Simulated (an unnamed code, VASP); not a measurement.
# W20CO (CO/W(100)) in two plane-wave programs, part 2 of 2

Aim: how closely do two programs agree when they are given the same cell, functional and k mesh? The cell is taken from a series of runs on this material, whose earlier steps may have relaxed, scaled, displaced or heated it; both programs get it as it stands.

VASP 6.6.1 and the unnamed code.

So far: Set-up; the unnamed code: single point, LDA.

**3. VASP: single point, LDA**

Level of this step: LDA, no spin polarisation; plane waves and PAW (W, C, O) (VASP).

The same cell, functional (in two slightly different forms), mesh and smearing now go to VASP, with its own data sets.

Lines of VASP's logs that name or quote its potential files are left out.

File INCAR:

```
SYSTEM = W20CO
PREC = Accurate
ENCUT = 520
EDIFF = 1E-06
NELM = 120
ISMEAR = -1
SIGMA = 0.1
LREAL = .FALSE.
ALGO = Normal
GGA = PW92
NBANDS = 87
LASPH = .TRUE.
LORBIT = 11
LWAVE = .FALSE.
LCHARG = .FALSE.
ISIF = 2
LDIPOL = .TRUE.
IDIPOL = 3
DIPOL = 0.5 0.5 0.48
LVHAR = .TRUE.
GGA_COMPAT = .FALSE.
NELMDL = -8
KPAR = 4
```

File POSCAR:

```
W20CO
1.0
    6.3200000000      0.0000000000      0.0000000000
    0.0000000000      6.3200000000      0.0000000000
    0.0000000000      0.0000000000     26.1517419168
W C O
20 1 1
Direct
    0.0000000000      0.0000000000      0.3441453357
    0.2500000000      0.2500000000      0.4045619612
    0.9969037622      0.9969037622      0.4644411226
    0.2500000000      0.2500000000      0.5216271485
    0.0180161575      0.0180161575      0.5823765000
    0.0000000000      0.5000000000      0.3441453357
    0.2500000000      0.7500000000      0.4045619612
    0.9969037622      0.5030962378      0.4644411226
    0.2500000000      0.7500000000      0.5272788810
    0.0180161575      0.4819838425      0.5823765000
    0.5000000000      0.0000000000      0.3441453357
    0.7500000000      0.2500000000      0.4045619612
    0.5030962378      0.9969037622      0.4644411226
    0.7500000000      0.2500000000      0.5272788810
    0.4819838425      0.0180161575      0.5823765000
    0.5000000000      0.5000000000      0.3441453357
    0.7500000000      0.7500000000      0.4045619612
    0.5030962378      0.5030962378      0.4644411226
    0.7500000000      0.7500000000      0.5279836131
    0.4819838425      0.4819838425      0.5823765000
    0.2500000000      0.2500000000      0.6161274699
    0.2500000000      0.2500000000      0.6646014555
```

File KPOINTS:

```
Automatic mesh
0
Gamma
5 5 1
0 0 0
```

Potentials, in the order of the species: W, C and O (LDA family, release 64).

On the command line:

```bash
$ mpirun -np 4 vasp_std
```

Numbers of over 12 decimals in the logs are rounded to 6 here.

The program printed:

```text
[banner, memory and clock lines left out]
running    4 mpi-ranks, on    1 nodes
 distrk:  each k-point on    1 cores,    4 groups
 distr:  one band on    1 cores,    1 groups

 POSCAR found type information on POSCAR W C O
 POSCAR found :  3 types and      22 ions
|                                                                             |
|               ----> ADVICE to this user running VASP <----                  |
|                                                                             |
|     You have a (more or less) 'large supercell' and for larger cells it     |
|     might be more efficient to use real-space projection operators.         |
|     Therefore, try LREAL= Auto in the INCAR file.                           |
|     Mind: For very accurate calculation, you might also keep the            |
|     reciprocal projection scheme (i.e. LREAL=.FALSE.).                      |
|                                                                             |

|                                                                             |
|               ----> ADVICE to this user running VASP <----                  |
|                                                                             |
|     You enforced a specific xc type in the INCAR file but a different       |
|     [... a line on the potential file left out ...]
|     I HOPE YOU KNOW WHAT YOU ARE DOING!                                     |
|                                                                             |

 LDA part: xc-table for (Slater(with rela. corr.)+PW92), standard interpolation
 POSCAR, INCAR and KPOINTS ok, starting setup
 FFT: planning ... GRIDC
 FFT: planning ... GRID_SOFT
 FFT: planning ... GRID
 WAVECAR not read
 entering main loop
       N       E                     dE             d eps       ncg     rms          rms(c)
DAV:   1     0.733509759214E+03    0.73351E+03   -0.47214E+04  1044   0.117E+03
DAV:   2    -0.175900632622E+03   -0.90941E+03   -0.84826E+03  1464   0.242E+02
DAV:   3    -0.293423088368E+03   -0.11752E+03   -0.11288E+03  1248   0.861E+01
DAV:   4    -0.302377131376E+03   -0.89540E+01   -0.87095E+01  1649   0.213E+01
DAV:   5    -0.302709458900E+03   -0.33233E+00   -0.32792E+00  1592   0.421E+00
DAV:   6    -0.302726324434E+03   -0.16866E-01   -0.16701E-01  1664   0.756E-01
DAV:   7    -0.302727029883E+03   -0.70545E-03   -0.70140E-03  1600   0.159E-01
DAV:   8    -0.302727083677E+03   -0.53794E-04   -0.53597E-04  1680   0.322E-02    0.837E+01
DAV:   9    -0.346237674468E+03   -0.43511E+02   -0.23957E+02  1944   0.450E+01    0.518E+01
DAV:  10    -0.759369900589E+03   -0.41313E+03   -0.56159E+03  1891   0.154E+02    0.699E+01
DAV:  11    -0.321299251882E+03    0.43807E+03   -0.17622E+03  1565   0.102E+02    0.372E+01
DAV:  12    -0.286654907449E+03    0.34644E+02   -0.51878E+02  1640   0.498E+01    0.228E+01
DAV:  13    -0.282340599332E+03    0.43143E+01   -0.86359E+01  1664   0.221E+01    0.127E+01
DAV:  14    -0.282552201277E+03   -0.21160E+00   -0.12041E+01  1528   0.953E+00    0.106E+01
[...]
DAV:  33    -0.279337798957E+03   -0.64695E-04   -0.86115E-06  1208   0.536E-03    0.540E-03
DAV:  34    -0.279337833143E+03   -0.34186E-04   -0.35440E-06  1032   0.361E-03    0.256E-03
DAV:  35    -0.279337866634E+03   -0.33491E-04   -0.25080E-06   960   0.277E-03    0.406E-03
DAV:  36    -0.279337882915E+03   -0.16281E-04   -0.10540E-06   904   0.229E-03    0.160E-03
DAV:  37    -0.279337892841E+03   -0.99269E-05   -0.54075E-07   856   0.146E-03    0.109E-03
DAV:  38    -0.279337898909E+03   -0.60672E-05   -0.41012E-07   848   0.121E-03    0.476E-04
DAV:  39    -0.279337900896E+03   -0.19871E-05   -0.22947E-07   720   0.100E-03    0.590E-04
DAV:  40    -0.279337901638E+03   -0.74204E-06   -0.80680E-08   672   0.648E-04
   1 F= -.27933790E+03 E0= -.27898862E+03  d E =-.698562E+00
```

Parts of OUTCAR (step 3):

```text
ion  position               nearest neighbor table
   1  0.000  0.000  0.344-   2 2.74   7 2.74  12 2.74  17 2.74   3 3.15   6 3.16  11 3.16   6 3.16
                            11 3.16
   2  0.250  0.250  0.405-   1 2.74   6 2.74  11 2.74  16 2.74   3 2.75  13 2.75   8 2.75  18 2.75
                             4 3.06  12 3.16   7 3.16   7 3.16  12 3.16
   3  0.997  0.997  0.464-  17 2.71   4 2.71  12 2.73   7 2.73   2 2.75  19 2.76   9 2.77  14 2.77
                             5 3.09  13 3.12   8 3.12   1 3.15  13 3.20   8 3.20
   4  0.250  0.250  0.522-  21 2.47  10 2.61  15 2.61  20 2.61   5 2.61   8 2.71  18 2.71   3 2.71
                            13 2.71   2 3.06   9 3.16  14 3.16   9 3.16  14 3.16
   5  0.018  0.018  0.582-  21 2.25   4 2.61  14 2.66   9 2.66  19 2.79  10 2.93  15 2.93   3 3.09
                            10 3.39  15 3.39
   6  0.000  0.500  0.344-   2 2.74   7 2.74  12 2.74  17 2.74   8 3.15  16 3.16   1 3.16   1 3.16
                            16 3.16
   7  0.250  0.750  0.405-   3 2.73   8 2.73  13 2.73  18 2.73  11 2.74   6 2.74  16 2.74   1 2.74
                            17 3.16   2 3.16   2 3.16  17 3.16   9 3.21
   8  0.997  0.503  0.464-  17 2.71   4 2.71  12 2.73   7 2.73   2 2.75  19 2.76   9 2.77  14 2.77
                            10 3.09  18 3.12   3 3.12   6 3.15  18 3.20   3 3.20
   9  0.250  0.750  0.527-   5 2.66  10 2.66  15 2.66  20 2.66  13 2.77   8 2.77  18 2.77   3 2.77
                            19 3.16  19 3.16   4 3.16   4 3.16   7 3.21
  10  0.018  0.482  0.582-  21 2.25   4 2.61  14 2.66   9 2.66  19 2.79  20 2.93   5 2.93   8 3.09
                             5 3.39  20 3.39
  11  0.500  0.000  0.344-   2 2.74   7 2.74  12 2.74  17 2.74  13 3.15  16 3.16   1 3.16  16 3.16
                             1 3.16
  12  0.750  0.250  0.405-   3 2.73   8 2.73  13 2.73  18 2.73  11 2.74   6 2.74  16 2.74   1 2.74
                            17 3.16   2 3.16  17 3.16   2 3.16  14 3.21
  13  0.503  0.997  0.464-  17 2.71   4 2.71  12 2.73   7 2.73   2 2.75  19 2.76   9 2.77  14 2.77
                            15 3.09  18 3.12   3 3.12  11 3.15  18 3.20   3 3.20
  14  0.750  0.250  0.527-   5 2.66  10 2.66  15 2.66  20 2.66  13 2.77   8 2.77  18 2.77   3 2.77
                            19 3.16  19 3.16   4 3.16   4 3.16  12 3.21
  15  0.482  0.018  0.582-  21 2.25   4 2.61  14 2.66   9 2.66  19 2.79  20 2.93   5 2.93  13 3.09
                             5 3.39  20 3.39
  16  0.500  0.500  0.344-   2 2.74   7 2.74  12 2.74  17 2.74  18 3.15  11 3.16   6 3.16  11 3.16
                             6 3.16
  17  0.750  0.750  0.405-   3 2.71   8 2.71  13 2.71  18 2.71  11 2.74   6 2.74  16 2.74   1 2.74
                            12 3.16   7 3.16  12 3.16   7 3.16  19 3.23
  18  0.503  0.503  0.464-  17 2.71   4 2.71  12 2.73   7 2.73   2 2.75  19 2.76   9 2.77  14 2.77
                            20 3.09   8 3.12  13 3.12  16 3.15  13 3.20   8 3.20
  19  0.750  0.750  0.528-   3 2.76   8 2.76  13 2.76  18 2.76   5 2.79  15 2.79  10 2.79  20 2.79
                            14 3.16   9 3.16  14 3.16   9 3.16  17 3.23
  20  0.482  0.482  0.582-  21 2.25   4 2.61  14 2.66   9 2.66  19 2.79  10 2.93  15 2.93  18 3.09
                            10 3.39  15 3.39
  21  0.250  0.250  0.616-  22 1.27  10 2.25  15 2.25  20 2.25   5 2.25   4 2.47
  22  0.250  0.250  0.665-  21 1.27

  LATTYP: Found a simple tetragonal cell.
 ALAT       =     6.3200000000
 C/A-ratio  =     4.1379338476

 Subroutine GETGRP returns: Found  8 space group operations
 (whereof  2 operations were pure point group operations)

The static configuration has the point symmetry C_1h.
 The point group associated with its full space group is C_4v.

 Found      6 irreducible k-points:

   k-points           NKPTS =      6   k-points in BZ     NKDIM =      6   number of bands    NBANDS=     87

   dimension x,y,z NGX =    48 NGY =   48 NGZ =  196
   dimension x,y,z NGXF=    96 NGYF=   96 NGZF=  392

   ENCUT  =  520.0 eV  38.22 Ry    6.18 a.u.  11.75 11.75 48.62*2*pi/ulx,y,z

   NELECT =     130.0000    total number of electrons

 k-points in reciprocal lattice and weights: Automatic mesh
   0.00000000  0.00000000  0.00000000       0.040
   0.20000000  0.00000000  0.00000000       0.160
   0.40000000  0.00000000  0.00000000       0.160
   0.20000000  0.20000000  0.00000000       0.160
   0.40000000  0.20000000  0.00000000       0.320
   0.40000000  0.40000000  0.00000000       0.160

 dipolmoment           0.000000      0.000000      0.194971 electrons x Angstroem

 average (electrostatic) potential at core
       1 -46.8801       2 -46.7173       3 -46.9177       4 -46.7476       5 -46.7750
       6 -46.8801       7 -46.7162       8 -46.9177       9 -46.6648      10 -46.7750
      11 -46.8801      12 -46.7162      13 -46.9177      14 -46.6648      15 -46.7750
      16 -46.8801      17 -46.7300      18 -46.9177      19 -46.7006      20 -46.7750
      21 -61.2387      22 -78.2022

 E-fermi :  -0.8809

 k-point     1 :       0.0000    0.0000    0.0000
  band No.  band energies     occupation
    ...
     61      -1.1063      1.80998
     62      -1.1063      1.80998
     63      -1.0671      1.73100
     64      -0.8329      0.76440
     65      -0.8329      0.76440
     66      -0.7694      0.49380
     67      -0.7308      0.36471
     68      -0.6907      0.25976
     69      -0.2189      0.00266
     70      -0.2189      0.00266
    ...

 k-point     2 :       0.2000    0.0000    0.0000
  band No.  band energies     occupation
    ...
     61      -1.2017      1.92229
     62      -1.0300      1.63249
     63      -0.9843      1.47549
     64      -0.9616      1.38312
     65      -0.8409      0.80282
     66      -0.6790      0.23439
     67      -0.6773      0.23098
     68      -0.3164      0.00705
     69      -0.2825      0.00503
     70      -0.2441      0.00343
    ...

 k-point     3 :       0.4000    0.0000    0.0000
  band No.  band energies     occupation
    ...
     60      -1.4812      1.99507
     61      -1.3937      1.98821
     62      -1.3431      1.98054
     63      -1.2047      1.92448
     64      -0.8960      1.07534
     65      -0.7601      0.46003
     66      -0.7100      0.30659
     67      -0.5242      0.05495
     68      -0.4305      0.02190
     69      -0.3939      0.01523
    ...

  Total      -46.9859504    -46.9859504    -29.8965053      0.0000000      0.0000000     -0.0000000
  in kB      -72.0682240    -72.0682240    -45.8560064      0.0000000      0.0000000     -0.0000000
  external PRESSURE =     -63.3308181 kB  Pullay stress =       0.0000000 kB

  energy-cutoff  :      520.00
  volume of cell :     1044.56
      direct lattice vectors                 reciprocal lattice vectors
     6.320000000  0.000000000  0.000000000     0.158227848  0.000000000  0.000000000
     0.000000000  6.320000000  0.000000000     0.000000000  0.158227848  0.000000000
     0.000000000  0.000000000 26.151741917     0.000000000  0.000000000  0.038238371

 POSITION                                       TOTAL-FORCE (eV/Angst)
 -----------------------------------------------------------------------------------
      0.00000      0.00000      9.00000         0.083918      0.083918      2.272312
      1.58000      1.58000     10.58000        -0.000000      0.000000     -1.668249
      6.30043      6.30043     12.14594        -0.016609     -0.016609     -0.027171
      1.58000      1.58000     13.64146        -0.000000      0.000000      0.083826
      0.11386      0.11386     15.23016         0.124567      0.124567     -0.695857
      0.00000      3.16000      9.00000         0.083918     -0.083918      2.272312
      1.58000      4.74000     10.58000        -0.000000      0.000000     -1.347591
      6.30043      3.17957     12.14594        -0.016609      0.016609     -0.027171
      1.58000      4.74000     13.78926        -0.000000      0.000000      0.104645
      0.11386      3.04614     15.23016         0.124567     -0.124567     -0.695857
      3.16000      0.00000      9.00000        -0.083918      0.083918      2.272312
      4.74000      1.58000     10.58000        -0.000000      0.000000     -1.347591
      3.17957      6.30043     12.14594         0.016609     -0.016609     -0.027171
      4.74000      1.58000     13.78926        -0.000000      0.000000      0.104645
      3.04614      0.11386     15.23016        -0.124567      0.124567     -0.695857
      3.16000      3.16000      9.00000        -0.083918     -0.083918      2.272312
      4.74000      4.74000     10.58000        -0.000000      0.000000     -1.526568
      3.17957      3.17957     12.14594         0.016609      0.016609     -0.027171
      4.74000      4.74000     13.80769        -0.000000      0.000000     -0.244048
      3.04614      3.04614     15.23016        -0.124567     -0.124567     -0.695857
      1.58000      1.58000     16.11281        -0.000000      0.000000     -0.033409
      1.58000      1.58000     17.38049        -0.000000      0.000000     -0.322796
 -----------------------------------------------------------------------------------
    total drift:                                0.000000      0.000000      0.000907

  FREE ENERGIE OF THE ION-ELECTRON SYSTEM (eV)
  ---------------------------------------------------
  free  energy   TOTEN  =      -279.3379016377 eV

  energy  without entropy=     -278.6393396217  energy(sigma->0) =     -278.98862063

 vacuum level on the upper side and lower side of the slab         4.546         3.662

 total charge
# of ion       s       p       d       tot
------------------------------------------
    1        0.634   0.378   3.999   5.011
    2        0.675   0.675   4.169   5.519
    3        0.673   0.687   4.177   5.537
    4        0.715   0.752   4.338   5.806
    5        0.642   0.489   4.170   5.301
    6        0.634   0.378   3.999   5.011
    7        0.681   0.670   4.186   5.537
    8        0.673   0.687   4.177   5.537
    9        0.690   0.692   4.222   5.605
   10        0.642   0.489   4.170   5.301
   11        0.634   0.378   3.999   5.011
   12        0.681   0.670   4.186   5.537
   13        0.673   0.687   4.177   5.537
   14        0.690   0.692   4.222   5.605
   15        0.642   0.489   4.170   5.301
   16        0.634   0.378   3.999   5.011
   17        0.686   0.679   4.198   5.563
   18        0.673   0.687   4.177   5.537
   19        0.656   0.623   4.145   5.424
   20        0.642   0.489   4.170   5.301
   21        0.856   1.596   0.000   2.452
   22        1.591   3.419   0.000   5.010
--------------------------------------------------
tot         15.715  16.686  83.052 115.453

[... 3 further parts left out ...]
```

**4. Comparison**

Known differences besides the potentials themselves: the data sets hold 290 valence electrons in the unnamed code (on its default PAW (the set named soft_2) files) and 130 in VASP; the cutoff is 420 eV in the unnamed code and 520 eV in VASP; VASP's log shows a relativistic correction to its local exchange, the unnamed code's none. Total energies have different zeros and are not compared.

Both answers:

| quantity | unnamed code | VASP | difference |
| --- | --- | --- | --- |
| work function, lower of the two faces (eV) | 4.53 | 4.54 | -0.01 |
| work function, higher of the two faces (eV) | 5.40 | 5.43 | -0.02 |

Where the cell holds vacuum, a pressure given here is an average over it and none of the material.

**5. Summary of results**

```json
{
 "difference in work function, higher of the two faces (single point, LDA)": "-0.022 eV"
}
```

The difference in work function, higher of the two faces is -0.022 eV (single point, LDA). The data sets hold unlike numbers of valence electrons (290 in the unnamed code and 130 in VASP), so part of the differences may come from the potentials. VASP runs on this material, other cells and data sets included, that failed, at least at their first try: single point, r2SCAN (not converged). Such differences can come from data sets, numerical settings and the points named under the comparisons, not from the functional's error against experiment.

[Lines on the potential files, build, host, timing and source positions are cut from VASP's logs without a mark.]

[Logs are printed without paths, hosts, clocks, repeated set-up lines and the standing remarks that a program may print on its own settings, such as how far it seeks lower states.]

[Hosts, paths, dates, database ids (printed as entryN), source tags and the programs' standing remarks are cut or masked in the printed files.]

[VASP runs that did not converge can be left out without a line of their own.]
